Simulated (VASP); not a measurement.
Wanted: the native input for a VASP 6.6.1 run.

```
Task                   : single point
Functional             : LDA
Potentials or basis    : VASP PAW LDA potentials, release 64 (Mg_sv, O)
Cutoff                 : 600 eV
k mesh                 : 9 × 9 × 6
Occupations            : fermi-dirac, width 0.05 eV
Spin                   : no spin polarisation
Dipole correction      : no
Further INCAR settings : ALGO = Normal; EDIFF = 1e-06; NBANDS = 24
```

The structure of MgO lies in POSCAR:

```
MgO
1.0
    3.2630816822      0.0000000000      0.0000000000
   -1.6315408411      2.8259116314      0.0000000000
    0.0000000000      0.0000000000      4.9155371758
Mg O
2 2
Direct
    0.6666666667      0.3333333333      0.5021597400
    0.3333333333      0.6666666667      0.0021597400
    0.6666666667      0.3333333333      0.9024402600
    0.3333333333      0.6666666667      0.4024402600
```

These files were run (other wordings do the same):

INCAR

```
SYSTEM = MgO
  PREC = Accurate
  ENCUT = 600
  EDIFF = 1E-6
  ISMEAR = -1
  SIGMA = 0.05
  LREAL = .False.
  LASPH = .True.
  NELM = 120
  ALGO = Normal
  ISIF = 2
  LWAVE = .False.
  LCHARG = .False.
  GGA = CA
  NBANDS = 24
  GGA_COMPAT = .False.
```

KPOINTS

```
Automatic mesh
0
Gamma
  9 9 6
  0 0 0
```

Potentials or basis: VASP PAW LDA potentials, release 64 (Mg_sv, O).

Command:

```sh
$ cat potpaw_LDA.64/Mg_sv/POTCAR potpaw_LDA.64/O/POTCAR > POTCAR
$ mpirun -np 1 vasp_std > vasp.out
```

Results of the run:

```json
{
  "Pressure": "1.1 GPa",
  "Largest force": "0.008 eV/Å",
  "Band gap on the k mesh": "3.60 eV, direct"
}
```

Caveat: the cutoff is under 1.25 times the usual one of these potentials, so pressure, stress and relaxed cells hold a basis-set (Pulay) error.

It took 29 s on 1 thread of Intel(R) Xeon(R) Platinum 8559C (Emerald Rapids) (shared host), peak memory 0.17 GiB.

A closer look at the VASP input:

A setting needs another look in the VASP run above. ENCUT = 600 eV leaves little margin over the default cutoff (ENMAX) of the Mg_sv potential. An incomplete basis shows most in the stress, where it acts as a false pressure (Pulay stress), and so also in a relaxed cell. The usual choice for stresses is about 1.3 times the largest ENMAX.

The run was repeated with this line in the INCAR, all else as before:

```
ENCUT = 650
```

|  | first run | second run |
| --- | --- | --- |
| pressure (GPa) | 1.12 | 0.79 |
| gap on the k mesh (eV) | 3.60 | 3.60 |

With the change the pressure falls by 0.33 GPa. As far as this setting goes, the second run's values are the better ones. The other settings and the input cell are as before, and weren't tested.

Both runs used VASP 6.6.1, the later one in a build with local bug fixes that don't change this comparison. The second took 27 s on one core of an Intel Xeon 6975P-C, on a shared host.
